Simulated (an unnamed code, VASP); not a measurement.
# Hf2NF2 in two plane-wave programs

Wanted: the spread between two codes on one cell, functional and k mesh. The cell is taken from a series of runs on this material, whose earlier steps may have relaxed, scaled, displaced or heated it; both programs get it as it stands.

Main program and level: unnamed code; plane waves, with VASP 6.6.1 beside it; PBEsol.

## 1. Set-up

The cell holds 5 atoms: 1 N, 2 Hf and 2 F. Its edges and angles: a = 3.220 Å, b = 3.220 Å, c = 33.200 Å, α = 90.0°, β = 90.0°, γ = 120.0°. Vacuum lies along c.

## 2. VASP: zone-centre phonons, PBEsol

Second derivatives magnify differences that forces hide, and they need a tight electronic threshold.

Lines of VASP's logs that name or quote its potential files are left out.

The input, INCAR:

```
SYSTEM = Hf2NF2
PREC = Accurate
ENCUT = 600
EDIFF = 1E-08
NELM = 120
ISMEAR = 1
SIGMA = 0.2
LREAL = .FALSE.
ALGO = Normal
GGA = PS
NBANDS = 25
LASPH = .TRUE.
LORBIT = 11
LWAVE = .FALSE.
LCHARG = .FALSE.
ISIF = 2
LDIPOL = .TRUE.
IDIPOL = 3
DIPOL = 0.5 0.5 0.301
LVHAR = .TRUE.
IBRION = 8
GGA_COMPAT = .FALSE.
NELMDL = -8
KPAR = 2
```

The input, POSCAR:

```
Hf2NF2
1.0
    3.2203239540      0.0000000000      0.0000000000
   -1.6101619770      2.7888823526      0.0000000000
    0.0000000000      0.0000000000     33.2000000000
N Hf F
1 2 2
Direct
    0.0000000000      0.0000000000      0.3012048193
    0.3333333333      0.6666666667      0.3355363764
    0.6666666667      0.3333333333      0.2668732622
    0.6666666667      0.3333333333      0.3755068134
    0.3333333333      0.6666666667      0.2269028252
```

The input, KPOINTS:

```
Automatic mesh
0
Gamma
12 12 1
0 0 0
```

The projector-augmented-wave data sets are N, Hf_pv and F (PBE family, release 64).

Launch:

```bash
> mpirun -np 2 vasp_std
```

Numbers of over 12 decimals in the logs are rounded to 6 here.

Output:

```text
[banner, memory and clock lines left out]
running    2 mpi-ranks, on    1 nodes
 distrk:  each k-point on    1 cores,    2 groups
 distr:  one band on    1 cores,    1 groups

 POSCAR found type information on POSCAR N HfF
 POSCAR found :  3 types and       5 ions
|                                                                             |
|               ----> ADVICE to this user running VASP <----                  |
|                                                                             |
|     You enforced a specific xc type in the INCAR file but a different       |
|     [... a line on the potential file left out ...]
|     I HOPE YOU KNOW WHAT YOU ARE DOING!                                     |
|                                                                             |

 LDA part: xc-table for (Slater+PW92), standard interpolation
 POSCAR, INCAR and KPOINTS ok, starting setup
 FFT: planning ... GRIDC
 FFT: planning ... GRID_SOFT
 FFT: planning ... GRID
 WAVECAR not read
 entering main loop
       N       E                     dE             d eps       ncg     rms          rms(c)
DAV:   1     0.338905722194E+03    0.33891E+03   -0.20054E+04  1142   0.135E+03
DAV:   2    -0.910721373253E+01   -0.34801E+03   -0.34243E+03  1285   0.313E+02
DAV:   3    -0.500260436461E+02   -0.40919E+02   -0.40715E+02  1204   0.107E+02
DAV:   4    -0.508508178528E+02   -0.82477E+00   -0.82022E+00  1235   0.173E+01
DAV:   5    -0.508697046783E+02   -0.18887E-01   -0.18873E-01  1260   0.237E+00
DAV:   6    -0.508703660719E+02   -0.66139E-03   -0.66126E-03  1268   0.454E-01
DAV:   7    -0.508703936815E+02   -0.27610E-04   -0.27608E-04  1260   0.838E-02
DAV:   8    -0.508703950627E+02   -0.13811E-05   -0.13814E-05  1292   0.191E-02    0.704E+01
DAV:   9    -0.459671117581E+02    0.49033E+01   -0.24212E+01  1171   0.292E+01    0.480E+01
DAV:  10    -0.457890538470E+02    0.17806E+00   -0.21313E+00  1198   0.967E+00    0.508E+00
DAV:  11    -0.457376838442E+02    0.51370E-01   -0.24410E-01  1260   0.263E+00    0.175E+00
DAV:  12    -0.457296705801E+02    0.80133E-02   -0.22094E-02  1260   0.104E+00    0.413E-01
DAV:  13    -0.457276609518E+02    0.20096E-02   -0.40478E-03  1332   0.521E-01    0.275E-01
DAV:  14    -0.457274351688E+02    0.22578E-03   -0.61224E-04  1292   0.166E-01    0.924E-02
[...]
DAV:  24    -0.457291555403E+02   -0.58720E-05   -0.18868E-07  1027   0.117E-03    0.478E-04
DAV:  25    -0.457291572104E+02   -0.16701E-05   -0.32218E-08  1068   0.532E-04    0.909E-05
DAV:  26    -0.457291578442E+02   -0.63387E-06   -0.12009E-08   924   0.285E-04    0.200E-04
DAV:  27    -0.457291580190E+02   -0.17473E-06   -0.21014E-09   940   0.170E-04    0.645E-05
DAV:  28    -0.457291581065E+02   -0.87501E-07   -0.16715E-09   867   0.112E-04    0.418E-05
DAV:  29    -0.457291581384E+02   -0.31929E-07    0.36011E-10   881   0.594E-05    0.270E-05
DAV:  30    -0.457291581519E+02   -0.13512E-07    0.44532E-10   760   0.377E-05    0.283E-05
DAV:  31    -0.457291581573E+02   -0.53660E-08    0.45067E-10   785   0.277E-05
   1 F= -.45729158E+02 E0= -.45727850E+02  d E =-.392446E-02
 Linear response reoptimize wavefunctions to high precision
DAV:   1    -0.457291581618E+02   -0.45120E-08    0.49144E-10   821   0.156E-05
DAV:   2    -0.457291581618E+02    0.72760E-11    0.51872E-10   666   0.484E-06
 Linear response DOF=           6
 Linear response progress:
  Degree of freedom:   1/  6
       N       E                     dE             d eps       ncg     rms          rms(c)
RMM:   1    -0.229957739837E+00   -0.22996E+00    0.18780E-01  4667   0.217E+00
RMM:   2    -0.228649685692E+00    0.13081E-02   -0.15418E-02  3722   0.416E-01    0.853E-01
RMM:   3    -0.229780090393E+00   -0.11304E-02   -0.25050E-03  3623   0.142E-01    0.501E-01
RMM:   4    -0.231268364264E+00   -0.14883E-02   -0.73219E-04  3468   0.119E-01    0.325E-02
RMM:   5    -0.231097095157E+00    0.17127E-03   -0.64042E-05  3789   0.283E-02    0.174E-02
RMM:   6    -0.230973358283E+00    0.12374E-03   -0.85872E-06  3625   0.129E-02    0.533E-03
[...]
RMM:  11    -0.202319324139E+00   -0.11532E-05   -0.13026E-05  7577   0.581E-04    0.112E-04
RMM:  12    -0.202319568445E+00   -0.24431E-06   -0.81719E-06  8097   0.369E-04    0.575E-05
RMM:  13    -0.202319651519E+00   -0.83074E-07   -0.54227E-06  8136   0.275E-04    0.212E-05
RMM:  14    -0.202319745457E+00   -0.93938E-07   -0.36851E-06  8293   0.225E-04    0.114E-05
RMM:  15    -0.202319769108E+00   -0.23651E-07   -0.24438E-06  8135   0.189E-04    0.138E-05
RMM:  16    -0.202319860663E+00   -0.91555E-07   -0.16673E-06  7969   0.174E-04    0.495E-06
RMM:  17    -0.202319872582E+00   -0.11920E-07   -0.10943E-06  8683   0.156E-04    0.168E-06
RMM:  18    -0.202319871417E+00    0.11649E-08   -0.73982E-07  6927   0.145E-04    0.316E-06
RMM:  19    -0.202319895731E+00   -0.24313E-07   -0.53323E-07  7918   0.141E-04    0.103E-06
RMM:  20    -0.202319891081E+00    0.46499E-08   -0.35709E-07  6332   0.136E-04    0.260E-06
RMM:  21    -0.202319893926E+00   -0.28454E-08   -0.26255E-07  6057   0.133E-04    0.203E-06
RMM:  22    -0.202319907451E+00   -0.13525E-07   -0.18822E-07  7328   0.132E-04    0.968E-07
RMM:  23    -0.202319904772E+00    0.26791E-08   -0.14612E-07  5906   0.130E-04    0.472E-07
RMM:  24    -0.202319905865E+00   -0.10932E-08   -0.10423E-07  5823   0.130E-04    0.879E-07
RMM:  25    -0.202319911472E+00   -0.56070E-08   -0.93118E-08  6271   0.129E-04    0.492E-07
 first order change of Fermi-energy  -0.18604E-03
 force on displaced ion       2 direction 1 : -13.070   0.004   0.001
 Linear response progress:
  Degree of freedom:   4/  6
       N       E                     dE             d eps       ncg     rms          rms(c)
RMM:   1    -0.375784782752E+00   -0.37578E+00    0.35873E+00  1504   0.104E+01
RMM:   2    -0.298980210894E+00    0.76805E-01   -0.15410E-01  1550   0.169E+00    0.905E-01
RMM:   3    -0.286159714818E+00    0.12820E-01   -0.85988E-02  1690   0.963E-01    0.825E-01
RMM:   4    -0.274168454317E+00    0.11991E-01   -0.12643E-02  1543   0.443E-01    0.483E-01
RMM:   5    -0.274093171550E+00    0.75283E-04   -0.67126E-03  1808   0.308E-01    0.296E-01
RMM:   6    -0.274195135759E+00   -0.10196E-03   -0.56946E-04  1893   0.768E-02    0.196E-01
RMM:   7    -0.274513397464E+00   -0.31826E-03   -0.43402E-04  1842   0.780E-02    0.833E-02
RMM:   8    -0.274496578202E+00    0.16819E-04    0.10749E-05  1717   0.343E-02    0.230E-02
RMM:   9    -0.274550740568E+00   -0.54162E-04    0.74633E-06  1945   0.183E-02    0.165E-02
RMM:  10    -0.274699088336E+00   -0.14835E-03    0.61459E-06  1739   0.130E-02    0.412E-03
RMM:  11    -0.274737116089E+00   -0.38028E-04    0.67887E-06  1883   0.664E-03    0.446E-03
RMM:  12    -0.274787124308E+00   -0.50008E-04    0.42062E-06  1821   0.507E-03    0.162E-03
RMM:  13    -0.274832948353E+00   -0.45824E-04   -0.21635E-06  1868   0.433E-03    0.135E-03
RMM:  14    -0.274850773177E+00   -0.17825E-04    0.11559E-06  1872   0.220E-03    0.555E-04
[...]
RMM:  29    -0.274867629349E+00   -0.83132E-08    0.56889E-07  2022   0.126E-04    0.103E-06
RMM:  30    -0.274867625964E+00    0.33846E-08    0.58997E-07  1933   0.124E-04    0.486E-07
RMM:  31    -0.274867636388E+00   -0.10423E-07    0.52714E-07  1989   0.124E-04    0.999E-07
RMM:  32    -0.274867635707E+00    0.68069E-09    0.57718E-07  1740   0.123E-04    0.538E-07
RMM:  33    -0.274867638489E+00   -0.27824E-08    0.51382E-07  1756   0.123E-04    0.421E-07
RMM:  34    -0.274867638071E+00    0.41808E-09    0.55913E-07  1703   0.123E-04    0.356E-07
RMM:  35    -0.274867638701E+00   -0.63034E-09    0.50778E-07  1666   0.123E-04    0.338E-07
RMM:  36    -0.274867638311E+00    0.39001E-09    0.55193E-07  1638   0.122E-04    0.382E-07
 first order change of Fermi-energy   0.51812E+01
 force on displaced ion       2 direction 3 :  -0.000   0.000 -30.302
 Linear response progress:
  Degree of freedom:   5/  6
       N       E                     dE             d eps       ncg     rms          rms(c)
RMM:   1    -0.541153780933E+00   -0.54115E+00    0.50104E-01  7214   0.386E+00
RMM:   2    -0.521101162395E+00    0.20053E-01   -0.27352E-02  5497   0.982E-01    0.337E-01
RMM:   3    -0.522491434120E+00   -0.13903E-02   -0.15381E-03  6465   0.174E-01    0.241E-01
RMM:   4    -0.524304812510E+00   -0.18134E-02   -0.28780E-04  5991   0.971E-02    0.219E-02
RMM:   5    -0.524021661351E+00    0.28315E-03   -0.28364E-05  6200   0.214E-02    0.146E-02
RMM:   6    -0.523967988184E+00    0.53673E-04   -0.28472E-06  6647   0.695E-03    0.105E-02
RMM:   7    -0.523964823113E+00    0.31651E-05   -0.58724E-07  6695   0.276E-03    0.564E-03
RMM:   8    -0.523976318662E+00   -0.11496E-04   -0.26236E-07  6672   0.171E-03    0.164E-03
RMM:   9    -0.523980653942E+00   -0.43353E-05   -0.14734E-07  6695   0.603E-04    0.224E-04
RMM:  10    -0.523981635143E+00   -0.98120E-06   -0.74785E-08  7046   0.192E-04    0.147E-04
RMM:  11    -0.523982676326E+00   -0.10412E-05   -0.28203E-08  6436   0.162E-04    0.255E-05
RMM:  12    -0.523982780648E+00   -0.10432E-06   -0.40658E-09  6889   0.851E-05    0.191E-05
RMM:  13    -0.523982769216E+00    0.11432E-07    0.12951E-08  6721   0.655E-05    0.762E-06
RMM:  14    -0.523982796200E+00   -0.26984E-07   -0.88551E-09  7096   0.626E-05    0.244E-06
RMM:  15    -0.523982797120E+00   -0.91913E-09    0.32462E-09  5954   0.585E-05    0.979E-07
 first order change of Fermi-energy   0.98966E-05
 force on displaced ion       4 direction 1 :  -3.446   0.000   0.001
 Linear response progress:
  Degree of freedom:   6/  6
       N       E                     dE             d eps       ncg     rms          rms(c)
RMM:   1    -0.626714808299E+00   -0.62671E+00    0.83981E-01  2792   0.529E+00
RMM:   2    -0.561285490286E+00    0.65429E-01   -0.28299E-02  1647   0.119E+00    0.534E-01
RMM:   3    -0.562327128984E+00   -0.10416E-02   -0.47191E-02  1683   0.667E-01    0.490E-01
RMM:   4    -0.556351651235E+00    0.59755E-02   -0.71945E-03  1430   0.293E-01    0.175E-01
RMM:   5    -0.556919251875E+00   -0.56760E-03   -0.13585E-03  1690   0.132E-01    0.114E-01
RMM:   6    -0.556978571390E+00   -0.59320E-04   -0.52953E-05  1604   0.308E-02    0.755E-02
RMM:   7    -0.557111446291E+00   -0.13287E-03   -0.74324E-05  1669   0.306E-02    0.899E-03
RMM:   8    -0.557103687002E+00    0.77593E-05   -0.60652E-06  1634   0.732E-03    0.739E-03
RMM:   9    -0.557104873508E+00   -0.11865E-05   -0.59569E-06  1620   0.657E-03    0.238E-03
RMM:  10    -0.557111839341E+00   -0.69658E-05   -0.64001E-06  1710   0.220E-03    0.126E-03
RMM:  11    -0.557117771190E+00   -0.59318E-05   -0.61287E-06  1700   0.305E-03    0.787E-04
RMM:  12    -0.557122311642E+00   -0.45405E-05   -0.66635E-06  1701   0.215E-03    0.446E-04
RMM:  13    -0.557123480685E+00   -0.11690E-05   -0.63181E-06  1746   0.117E-03    0.313E-04
RMM:  14    -0.557123608756E+00   -0.12807E-06   -0.65404E-06  1779   0.831E-04    0.173E-04
[...]
RMM:  24    -0.557120648513E+00    0.53038E-08   -0.48172E-06  1609   0.697E-05    0.402E-07
RMM:  25    -0.557120645542E+00    0.29713E-08   -0.47574E-06  1715   0.701E-05    0.396E-07
RMM:  26    -0.557120648060E+00   -0.25179E-08   -0.48266E-06  1554   0.689E-05    0.361E-07
RMM:  27    -0.557120651358E+00   -0.32984E-08   -0.46811E-06  1551   0.688E-05    0.220E-07
RMM:  28    -0.557120657735E+00   -0.63770E-08   -0.47798E-06  1671   0.691E-05    0.173E-07
RMM:  29    -0.557120657863E+00   -0.12787E-09   -0.47408E-06  1432   0.686E-05    0.104E-07
RMM:  30    -0.557120658384E+00   -0.52071E-09   -0.47519E-06  1447   0.687E-05    0.117E-07
RMM:  31    -0.557120658157E+00    0.22670E-09   -0.47856E-06  1406   0.686E-05    0.884E-08
 first order change of Fermi-energy  -0.29647E+01
 force on displaced ion       4 direction 3 :  -0.000  -0.000 -10.859
 Linear response finished
```

Hardware: 2 MPI ranks of Intel Xeon 6975P-C (Granite Rapids), shared host.

## A fault in the set-up: the dipole correction in a response run

The input of VASP's phonon run in step 2 combines linear response (IBRION = 8) with the dipole correction (LDIPOL). VASP doesn't warn of that, but in this version the combination can spoil the modes that move atoms along the normal. The modes show it: a free slab can be moved in any direction at no cost, so three of them must be zero, yet only two lie within 10 cm⁻¹ of zero.

The rerun leaves the dipole correction out. Changes to INCAR:

```diff
-LDIPOL = .TRUE.
-IDIPOL = 3
-DIPOL = 0.5 0.5 0.301
-LVHAR = .TRUE.
-KPAR = 2
+KPAR = 8
```

KPAR shares the k points among the ranks. The runs of the test:

| run | LDIPOL |
| --- | --- |
| first run | on |
| rerun | off |
| finite displacements | on |

The modes in cm⁻¹, with imaginary ones negative and each column sorted, so that a row need not be the same vibration throughout:

| no. | first run | rerun | finite displacements |
| --- | --- | --- | --- |
| 1 | -209.2 | -0.3 | -0.1 |
| 2 | -0.3 | -0.3 | -0.1 |
| 3 | -0.3 | -0.1 | 0.0 |
| 4 | 127.2 | 127.2 | 127.4 |
| 5 | 127.2 | 127.2 | 127.4 |
| 6 | 184.4 | 182.9 | 182.5 |
| 7 | 228.2 | 228.2 | 228.9 |
| 8 | 228.2 | 228.2 | 228.9 |
| 9 | 234.2 | 234.2 | 234.6 |
| 10 | 234.2 | 234.2 | 234.6 |
| 11 | 348.0 | 386.2 | 385.8 |
| 12 | 402.7 | 401.4 | 401.9 |
| 13 | 495.4 | 500.2 | 500.6 |
| 14 | 652.5 | 652.5 | 652.4 |
| 15 | 652.5 | 652.5 | 652.4 |

Finite displacements (IBRION = 6) are an independent check, and do work with the dipole correction. Row by row, the rerun and that check differ by at most 0.7 cm⁻¹. The first run was on 2 MPI ranks of Intel Xeon 6975P-C (Granite Rapids), shared host. The new runs used another build of VASP 6.6.1, on 8 MPI ranks of AMD EPYC (Zen 4) in a virtual machine, shared host.

Row by row, the first run and the rerun differ most at no. 1 (-209.2 against -0.3 cm⁻¹) and no. 11 (348.0 against 386.2 cm⁻¹). The new values replace the first ones. The other numbers above are still those of the first settings.

(Part 1 of 3 ends here.)

[Lines on the potential files, build, host, timing and source positions are cut from VASP's logs without a mark.]

[Logs are printed without paths, hosts, clocks, repeated set-up lines and the standing remarks that a program may print on its own settings, such as how far it seeks lower states.]

[Hosts, paths, dates, database ids (printed as entryN), source tags and the programs' standing remarks are cut or masked in the printed files.]

[VASP runs that did not converge can be left out without a line of their own.]
